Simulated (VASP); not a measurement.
# Quasiparticle energies of MoS2 in VASP, part 2 of 4

How does the gap of MoS2 change from the starting functional to GW? The cell has space group P6_3/mmc. The start is a cell from a database of measured crystal structures.

VASP 6.6.1, plane waves and PAW; the level of theory is named at each step.

So far, gap on the k-mesh (eV): step 3 (empty bands) 0.885.

The database entry behind the starting cell differs from later determinations by our own check (about 0.3 % long), so it need not match the best structure at ambient conditions.

### Step 4. G0W0, ENCUTGW 80, bands in the sums 176

This step: G0W0 on PBE, no spin polarisation; plane waves and PAW (Mo_sv_GW, S_GW) (VASP 6.6.1).

G0W0 keeps orbitals and screening fixed and shifts each of the lowest NBANDSGW levels once.

Input file INCAR:

```
SYSTEM = MoS2
PREC = Accurate
ENCUT = 370
ISMEAR = 0
SIGMA = 0.01
LREAL = .FALSE.
GGA = PE
NBANDS = 176
LASPH = .TRUE.
ALGO = EVGW0
NELMGW = 1
ENCUTGW = 80
NOMEGA = 48
PRECFOCK = Fast
NBANDSGW = 40
LWAVE = .FALSE.
LCHARG = .FALSE.
```

Input file POSCAR:

```
MoS2
1.0
    3.1690000000      0.0000000000      0.0000000000
   -1.5845000000      2.7444345046      0.0000000000
    0.0000000000      0.0000000000     12.3240000000
Mo S
2 4
Direct
    0.3333333333      0.6666666667      0.2500000000
    0.6666666667      0.3333333333      0.7500000000
    0.3333333333      0.6666666667      0.6230000000
    0.6666666667      0.3333333333      0.1230000000
    0.3333333333      0.6666666667      0.8770000000
    0.6666666667      0.3333333333      0.3770000000
```

Input file KPOINTS:

```
Automatic mesh
0
Gamma
6 6 2
0 0 0
```

PAW data sets: Mo_sv_GW and S_GW (PBE family, release 64).

Launch:

```sh
$ mpirun -np 8 vasp_std
```

The log of the run:

```text
[banner, memory and clock lines left out]
running    8 mpi-ranks, on    1 nodes
 distrk:  each k-point on    8 cores,    1 groups
 distr:  one band on    1 cores,    8 groups

 POSCAR found type information on POSCAR MoS
 POSCAR found :  2 types and       6 ions
 [... a notice as in an earlier step ...]

|                                                                             |
|           W    W    AA    RRRRR   N    N  II  N    N   GGGG   !!!           |
|           W    W   A  A   R    R  NN   N  II  NN   N  G    G  !!!           |
|           W    W  A    A  R    R  N N  N  II  N N  N  G       !!!           |
|           W WW W  AAAAAA  RRRRR   N  N N  II  N  N N  G  GGG   !            |
|           WW  WW  A    A  R   R   N   NN  II  N   NN  G    G                |
|           W    W  A    A  R    R  N    N  II  N    N   GGGG   !!!           |
|                                                                             |
|     The default for ENCUTGWSOFT is different in this version of VASP.       |
|     please manually set ENCUTGWSOFT =80 in the INCAR file.                  |
|                                                                             |

 LDA part: xc-table for (Slater+PW92), standard interpolation
 found WAVECAR, reading the header
 POSCAR, INCAR and KPOINTS ok, starting setup
 FFT: planning ... GRIDC
 FFT: planning ... GRID_SOFT
 FFT: planning ... GRID
 reading WAVECAR
 the WAVECAR file was read successfully
 initial charge from wavefunction
 available memory per node:     24.10 GB, setting MAXMEM to     24682

 The Fermi energy was updated, please check that it is located mid-gap
 values below the HOMO (VB) or above the LUMO (CB) will cause erroneous energies
 E-fermi :   7.9067

 calculate exact exchange contribution
 the WAVEDER file was read successfully
|                                                                             |
|           W    W    AA    RRRRR   N    N  II  N    N   GGGG   !!!           |
|           W    W   A  A   R    R  NN   N  II  NN   N  G    G  !!!           |
|           W    W  A    A  R    R  N N  N  II  N N  N  G       !!!           |
|           W WW W  AAAAAA  RRRRR   N  N N  II  N  N N  G  GGG   !            |
|           WW  WW  A    A  R   R   N   NN  II  N   NN  G    G                |
|           W    W  A    A  R    R  N    N  II  N    N   GGGG   !!!           |
|                                                                             |
|     Automatic setting of frequency mesh for GW failed. Frequency mesh       |
|     properly not suitable for determining QP energies. Consider             |
|     increasing number of kpoints.                                           |
|                                                                             |

energies w=
    0.000    0.000    0.926    0.000    1.848    0.000    2.762    0.000
    3.666    0.000    4.557    0.000    5.433    0.000    6.292    0.000
    7.136    0.000    7.964    0.000    8.777    0.000    9.577    0.000
   10.366    0.000   11.145    0.000   11.918    0.000   12.687    0.000
   13.455    0.000   14.225    0.000   15.001    0.000   15.786    0.000
   16.586    0.000   17.403    0.000   18.243    0.000   19.112    0.000
   20.017    0.000   20.963    0.000   21.961    0.000   23.019    0.000
   24.150    0.000   25.368    0.000   26.690    0.000   28.138    0.000
   29.738    0.000   31.524    0.000   33.541    0.000   35.845    0.000
   38.511    0.000   41.645    0.000   45.390    0.000   49.957    0.000
   55.658    0.000   62.982    0.000   72.737    0.000   86.362    0.000
  106.692    0.000  140.194    0.000  205.511    0.000  387.721    0.000
 responsefunction array rank=     184
 LDA part: xc-table for (Slater+PW92), standard interpolation

 min. memory requirement per mpi rank    244.9 MB, per node   1959.6 MB

 allocating   6 responsefunctions rank=   184
 shmem allocating  48 responsefunctions rank=   184
 response function shared by NCSHMEM nodes    1
 Doing            6  frequencies on each core in blocks of           48
NQ=   1    0.0000    0.0000    0.0000,
|.........|.........|.........|.........|.........|.........|.........|.........
 performed        758000 updates of chi_q(r,r)
[... 33 lines left out ...]
NQ=  10    0.3333   -0.0000    0.5000,
|.........|.........|.........|.........|.........|.........|.........|.........
 performed      12060000 updates of chi_q(r,r)
 total number of BLAS operations       2891.15 Gflops
NQ=  11    0.5000   -0.0000    0.5000,
|.........|.........|.........|.........|.........|.........|.........|.........
 performed      13100000 updates of chi_q(r,r)
 total number of BLAS operations       3160.80 Gflops
NQ=  12    0.1667    0.1667    0.5000,
|.........|.........|.........|.........|.........|.........|.........|.........
 performed      14506000 updates of chi_q(r,r)
 total number of BLAS operations       3485.96 Gflops
NQ=  13    0.3333    0.1667    0.5000,
|.........|.........|.........|.........|.........|.........|.........|.........
 performed      16081000 updates of chi_q(r,r)
 total number of BLAS operations       3867.52 Gflops
NQ=  14    0.3333    0.3333    0.5000,
|.........|.........|.........|.........|.........|.........|.........|.........
 performed      16980000 updates of chi_q(r,r)
 total number of BLAS operations       4070.63 Gflops
 resolving degeneracies of screened two electron integrals

 calculate QP shifts <psi_nk| G(iteration)W_0 |psi_nk>: iteration 1
 entering main loop
```

It took 7 min on 8 MPI ranks of AMD EPYC 9R45, shared host; peak memory 2.1 GiB.

OUTCAR, selected parts (step 4):

```text
 Found     14 irreducible k-points:

   k-points           NKPTS =     14   k-points in BZ     NKDIM =     72   number of bands    NBANDS=    176

   NELECT =      52.0000    total number of electrons

 E-fermi :   7.9067

 QP shifts <psi_nk| G(iteration)W_0 |psi_nk>: iteration 1
 for sc-GW calculations column KS-energies equals QP-energies in previous step
 and V_xc(KS)=  KS-energies - (<T + V_ion + V_H > + <T+V_H+V_ion>^1  + <V_x>^1)
 k-point   1 :       0.0000    0.0000    0.0000
  band No.  KS-energies  QP-energies   sigma(KS)   V_xc(KS)     V^pw_x(r,r')   Z            occupation Imag(sigma)
    ...
     23       5.3325       5.4920     -15.8597     -16.0702     -17.6875       0.7571       2.0000       0.2494
     24       6.2779       6.1302     -13.9788     -13.7853     -16.1975       0.7629       2.0000       0.2551
     25       6.3170       6.4738     -15.0732     -15.2801     -16.3835       0.7576       2.0000       0.2155
     26       7.4643       7.7390     -15.9151     -16.2793     -16.8302       0.7541       2.0000       0.1424
     27       9.5597      10.4065     -14.5250     -15.6383     -10.9046       0.7605       0.0000      -0.2827
     28       9.5597      10.4065     -14.5250     -15.6383     -10.9046       0.7605       0.0000      -0.2827
     29       9.5874      10.4246     -14.4376     -15.5389     -10.7936       0.7602       0.0000      -0.2853
     30       9.5874      10.4246     -14.4376     -15.5389     -10.7936       0.7602       0.0000      -0.2853
    ...

 k-point   2 :       0.1667   -0.0000    0.0000
  band No.  KS-energies  QP-energies   sigma(KS)   V_xc(KS)     V^pw_x(r,r')   Z            occupation Imag(sigma)
    ...
     23       5.4056       5.2709     -14.0297     -13.8528     -16.2660       0.7614       2.0000       0.2780
     24       6.2773       6.4629     -15.3745     -15.6201     -16.7643       0.7555       2.0000       0.2196
     25       6.2986       6.1698     -13.9741     -13.8051     -16.1609       0.7623       2.0000       0.2496
     26       6.6929       6.9040     -15.4894     -15.7685     -16.7374       0.7562       2.0000       0.1890
     27       8.9519       9.6842     -14.2340     -15.1976     -10.7824       0.7599       0.0000      -0.2639
     28       9.3154      10.1012     -14.6012     -15.6412     -11.1677       0.7557       0.0000      -0.2823
     29       9.3254      10.2048     -14.7691     -15.9214     -10.9765       0.7632       0.0000      -0.2794
     30       9.5196      10.3310     -14.8900     -15.9648     -11.2834       0.7548       0.0000      -0.3078
    ...

 k-point   3 :       0.3333   -0.0000    0.0000
  band No.  KS-energies  QP-energies   sigma(KS)   V_xc(KS)     V^pw_x(r,r')   Z            occupation Imag(sigma)
    ...
     23       5.4219       5.2802     -14.1724     -13.9845     -16.6491       0.7540       2.0000       0.3072
     24       5.5068       5.5133     -14.9565     -14.9650     -17.1393       0.7574       2.0000       0.2746
     25       5.6666       5.7628     -14.7811     -14.9076     -16.3695       0.7601       2.0000       0.2540
     26       5.9228       6.0609     -15.1528     -15.3350     -16.7002       0.7579       2.0000       0.2387
     27       8.8542       9.6636     -15.0201     -16.0903     -11.3747       0.7564       0.0000      -0.2748
     28       8.9528       9.8539     -15.7843     -16.9835     -12.1704       0.7514       0.0000      -0.2795
     29       9.1085      10.0178     -15.8622     -17.0741     -12.1996       0.7503       0.0000      -0.2912
     30       9.5654      10.4538     -15.6219     -16.8036     -11.7536       0.7518       0.0000      -0.3314
    ...

[... 8 parts as in an earlier step ...]

[... 5 further parts left out ...]
```

This step gave:

- quasiparticle gap on the mesh: 1.310 eV
- smallest direct quasiparticle gap on the mesh: 2.224 eV
- gap of the starting orbitals on the mesh: 0.8848 eV

GW takes the gap from 0.885 to 1.310 eV. Spin-orbit coupling is left out. The value holds for 176 bands, ENCUTGW = 80 eV and this mesh, and isn't shown to be converged in them. VASP warns that the automatic setting of its frequency mesh failed and advises more k points, so the value is in doubt.

### Step 5. Empty bands

This step: PBE, no spin polarisation; plane waves and PAW (Mo_sv_GW, S_GW) (VASP 6.6.1).

The empty bands are made again, for the run that follows.

Input file INCAR:

```
SYSTEM = MoS2
PREC = Accurate
ENCUT = 370
ISMEAR = 0
SIGMA = 0.01
LREAL = .FALSE.
GGA = PE
NBANDS = 288
LASPH = .TRUE.
ALGO = Exact
NELM = 1
LWAVE = .TRUE.
LCHARG = .FALSE.
LOPTICS = .TRUE.
NEDOS = 1000
CSHIFT = 0.1
```

POSCAR is that of step 4.

KPOINTS is that of step 4.

Launch:

```sh
$ mpirun -np 8 vasp_std
```

The log of the run:

```text
[banner, memory and clock lines left out]
running    8 mpi-ranks, on    1 nodes
[...]
[... a notice as in an earlier step ...]

 LDA part: xc-table for (Slater+PW92), standard interpolation
 found WAVECAR, reading the header
  number of bands has changed, file:    32 present:   288
  trying to continue reading WAVECAR, but it might fail
 POSCAR, INCAR and KPOINTS ok, starting setup
[...]
reading WAVECAR
 random initialization beyond band           32
 the WAVECAR file was read successfully
 initial charge from wavefunction
 entering main loop
       N       E                     dE             d eps       ncg     rms          rms(c)
DIA:   1    -0.451069119711E+02   -0.45107E+02    0.00000E+00     0   0.000E+00
   1 F= -.45106912E+02 E0= -.45106912E+02  d E =-.203224E-11
 writing wavefunctions
 optical routines
 imaginary and real dielectric function
 recalculating local potential from charge density
 direction            1
 direction            2
 direction            3
```

The job ended after 29 s (8 MPI ranks; peak memory 2.1 GiB; 3.4 min of CPU time).

OUTCAR, selected parts (step 5):

```text
  Total        1.2037713      1.2037713      1.5280322     -0.0000000     -0.0000000      0.0000000
  in kB       17.9940023     17.9940023     22.8410615     -0.0000000     -0.0000000      0.0000000
  external PRESSURE =      19.6096887 kB  Pullay stress =       0.0000000 kB

 POSITION                                       TOTAL-FORCE (eV/Angst)
 -----------------------------------------------------------------------------------
     -0.00000      1.82962      3.08100         0.000000      0.000000     -0.000000
      1.58450      0.91481      9.24300        -0.000000     -0.000000     -0.000000
     -0.00000      1.82962      7.67785        -0.000000     -0.000000      0.034317
      1.58450      0.91481      1.51585         0.000000      0.000000      0.034317
     -0.00000      1.82962     10.80815        -0.000000     -0.000000     -0.034317
      1.58450      0.91481      4.64615         0.000000      0.000000     -0.034317
 -----------------------------------------------------------------------------------
    total drift:                               -0.000000      0.000000     -0.000000

  FREE ENERGIE OF THE ION-ELECTRON SYSTEM (eV)
  ---------------------------------------------------
  free  energy   TOTEN  =       -45.1069119711 eV

  energy  without entropy=      -45.1069119711  energy(sigma->0) =      -45.10691197

[... 1 part as in an earlier step ...]

[... 2 further parts left out ...]
[key lines of the parts left out:]
E-fermi :   7.5061
```

WAVECAR now holds 288 bands for 52 electrons.

### Step 6. G0W0, ENCUTGW 110, bands in the sums 288

This step: G0W0 on PBE, no spin polarisation; plane waves and PAW (Mo_sv_GW, S_GW) (VASP 6.6.1).

ENCUTGW rises to 110 eV and the bands with it, to about the number of plane waves under that cutoff.

Input file INCAR:

```
SYSTEM = MoS2
PREC = Accurate
ENCUT = 370
ISMEAR = 0
SIGMA = 0.01
LREAL = .FALSE.
GGA = PE
NBANDS = 288
LASPH = .TRUE.
ALGO = EVGW0
NELMGW = 1
ENCUTGW = 110
NOMEGA = 48
PRECFOCK = Fast
NBANDSGW = 40
LWAVE = .FALSE.
LCHARG = .FALSE.
```

POSCAR is that of step 5.

KPOINTS is that of step 5.

Launch:

```sh
$ mpirun -np 8 vasp_std
```

The log of the run:

```text
[banner, memory and clock lines left out]
running    8 mpi-ranks, on    1 nodes
[...]
[... a notice as in an earlier step ...]

|                                                                             |
|           W    W    AA    RRRRR   N    N  II  N    N   GGGG   !!!           |
|           W    W   A  A   R    R  NN   N  II  NN   N  G    G  !!!           |
|           W    W  A    A  R    R  N N  N  II  N N  N  G       !!!           |
|           W WW W  AAAAAA  RRRRR   N  N N  II  N  N N  G  GGG   !            |
|           WW  WW  A    A  R   R   N   NN  II  N   NN  G    G                |
|           W    W  A    A  R    R  N    N  II  N    N   GGGG   !!!           |
|                                                                             |
|     The default for ENCUTGWSOFT is different in this version of VASP.       |
|     please manually set ENCUTGWSOFT =110 in the INCAR file.                 |
|                                                                             |

[...]
total number of BLAS operations      11637.35 Gflops
NQ=  10    0.3333   -0.0000    0.5000,
|.........|.........|.........|.........|.........|.........|.........|.........
 performed      20357000 updates of chi_q(r,r)
 total number of BLAS operations      13056.78 Gflops
NQ=  11    0.5000   -0.0000    0.5000,
|.........|.........|.........|.........|.........|.........|.........|.........
 performed      22121000 updates of chi_q(r,r)
 total number of BLAS operations      14227.48 Gflops
NQ=  12    0.1667    0.1667    0.5000,
|.........|.........|.........|.........|.........|.........|.........|.........
 performed      24484000 updates of chi_q(r,r)
 total number of BLAS operations      15646.91 Gflops
NQ=  13    0.3333    0.1667    0.5000,
|.........|.........|.........|.........|.........|.........|.........|.........
 performed      27123000 updates of chi_q(r,r)
 total number of BLAS operations      17302.60 Gflops
NQ=  14    0.3333    0.3333    0.5000,
|.........|.........|.........|.........|.........|.........|.........|.........
 performed      28656000 updates of chi_q(r,r)
 total number of BLAS operations      18278.44 Gflops
 resolving degeneracies of screened two electron integrals

 calculate QP shifts <psi_nk| G(iteration)W_0 |psi_nk>: iteration 1
 entering main loop
[key lines of the parts left out:]
E-fermi :   7.9067
```

It took 11 min on 8 MPI ranks; peak memory 2.9 GiB; 82 min of CPU time.

Parts of OUTCAR (step 6):

```text
 QP shifts <psi_nk| G(iteration)W_0 |psi_nk>: iteration 1
 for sc-GW calculations column KS-energies equals QP-energies in previous step
 and V_xc(KS)=  KS-energies - (<T + V_ion + V_H > + <T+V_H+V_ion>^1  + <V_x>^1)
 k-point   1 :       0.0000    0.0000    0.0000
  band No.  KS-energies  QP-energies   sigma(KS)   V_xc(KS)     V^pw_x(r,r')   Z            occupation Imag(sigma)
    ...
     23       5.3325       5.2674     -16.1565     -16.0702     -17.6875       0.7543       2.0000       0.2443
     24       6.2779       5.9146     -14.2633     -13.7853     -16.1975       0.7599       2.0000       0.2509
     25       6.3170       6.2831     -15.3250     -15.2801     -16.3835       0.7549       2.0000       0.2107
     26       7.4643       7.5158     -16.2107     -16.2793     -16.8302       0.7508       2.0000       0.1366
     27       9.5597      10.1845     -14.8136     -15.6383     -10.9046       0.7576       0.0000      -0.2851
     28       9.5597      10.1845     -14.8136     -15.6383     -10.9046       0.7576       0.0000      -0.2851
     29       9.5874      10.2027     -14.7263     -15.5389     -10.7936       0.7573       0.0000      -0.2878
     30       9.5874      10.2027     -14.7263     -15.5389     -10.7936       0.7573       0.0000      -0.2878
    ...

[... 1 part as in an earlier step ...]

[... 2 further parts left out ...]
[key lines of the parts left out:]
E-fermi :   7.9067
```

The gap is now 1.343 eV, +33 meV against the GW run before. Spin-orbit coupling is left out. VASP warns that the automatic setting of its frequency mesh failed and advises more k points, so the value is in doubt.

### Rerun on a finer frequency grid

The log of the run of step 4 flags a fault:

```text
|     Automatic setting of frequency mesh for GW failed. Frequency mesh       |
|     properly not suitable for determining QP energies. Consider             |
|     increasing number of kpoints.                                           |
```

The input set NOMEGA = 48 and nothing else about the grid, which reaches 388 eV with a spacing of 0.79 eV near 10 eV. Its first step, 0.93 eV, is too large beside a starting gap of 0.88 eV. The warning suggests more k points, but the grid itself can be refined on the same mesh. Unless CSHIFT is set, fewer frequencies also mean a wider broadening of the response, and a wide broadening shifts the quasiparticle levels.

The cure is more frequencies, with the end of the grid's dense part (OMEGAMAX) set by hand. CSHIFT is fixed as well, or the broadening would change with every grid. After a fresh ground state and empty bands, the GW step runs with these changes:

```diff
-NOMEGA = 48
+NOMEGA = 384
+MAXMEM = 1400
+OMEGAMAX = 30
+CSHIFT = 0.2
```

MAXMEM only caps each rank's memory. Started by `mpirun -np 16 vasp_std`, it gives these band edges in OUTCAR:

```text
 k-point   1 :       0.0000    0.0000    0.0000
  band No.  KS-energies  QP-energies   sigma(KS)   V_xc(KS)     V^pw_x(r,r')   Z            occupation Imag(sigma)
    ...
     26       7.4643       7.7720     -15.8659     -16.2793     -16.8302       0.7440       2.0000       0.0208
    ...
 k-point   5 :       0.1667    0.1667    0.0000
  band No.  KS-energies  QP-energies   sigma(KS)   V_xc(KS)     V^pw_x(r,r')   Z            occupation Imag(sigma)
    ...
     27       8.3491       8.9499     -14.2192     -15.0178     -10.8216       0.7522       0.0000      -0.0349
```

One finer run alone wouldn't show convergence, so it is part of a series:

| run | NOMEGA | OMEGAMAX (eV) | CSHIFT (eV) | spacing near 10 eV (eV) | grid warning | gap (eV) | wall time |
| --- | --- | --- | --- | --- | --- | --- | --- |
| first run | 48 | default | default | 0.79 | yes | 1.310 | 7 min |
| the same again | 48 | default | default | 0.79 | yes | 1.310 | 5.3 min |
| test | 192 | 30 | 0.4 | 0.31 | no | 1.190 | 5.5 min |
| test | 192 | 30 | 0.2 | 0.31 | no | 1.178 | 6.9 min |
| rerun | 384 | 30 | 0.2 | 0.15 | no | 1.178 | 7.4 min |

Doubling the grid from 192 to 384 points moves the gap by under 1 meV, and the warning is gone. Halving the broadening from 0.4 to 0.2 eV moves it by 12 meV. That leaves about 0.02 eV of doubt from the frequency integration. The first run was on 8 MPI ranks of AMD EPYC 9R45 (Zen 5), shared host. The new runs used another build of VASP 6.6.1, on 16 MPI ranks of AMD EPYC (Zen 4) in a virtual machine, shared host.

Each of these GW runs was repeated in this way:

| run | first gap (eV) | rerun (eV) | change (eV) | direct gap (eV) | NOMEGA | last doubling (eV) | wall time, on various hosts |
| --- | --- | --- | --- | --- | --- | --- | --- |
| G0W0 on PBE, 176 bands, ENCUTGW 80 eV (step 4) | 1.310 | 1.178 | -0.132 | 2.224 → 2.097 | 48 → 384 | 0.000 | 7 min (8 ranks) → 7.4 min (16 ranks) |
| G0W0 on PBE, 288 bands, ENCUTGW 110 eV (step 6) | 1.343 | 1.211 | -0.131 | 2.214 → 2.087 | 48 → 384 | 0.000 | 11 min (8 ranks) → 18 min (16 ranks) |

The coarse grids put every gap about 0.13 eV too high. The reruns' values replace them. Differences between these gaps change by up to 0.000 eV. Any other number above that rests on the quasiparticle levels is still that of the coarse grid. Convergence in the bands, the response cutoff and the k mesh is a separate matter, which this test doesn't settle.

(Continued in part 3 of 4.)

[Lines on the potential files, build, host, timing and source positions are cut from VASP's logs without a mark.]

[Logs are printed without paths, hosts, clocks, repeated set-up lines and the standing remarks that a program may print on its own settings, such as how far it seeks lower states.]

[Hosts, paths, dates, database ids (printed as entryN), source tags and the programs' standing remarks are cut or masked in the printed files.]

[Pressures printed for these runs are not shown converged in the cutoff: they can be off by several GPa and have the wrong sign.]

[In band tables of VASP the shares of atoms and orbitals are scaled to a sum of 1 inside the atoms' spheres.]
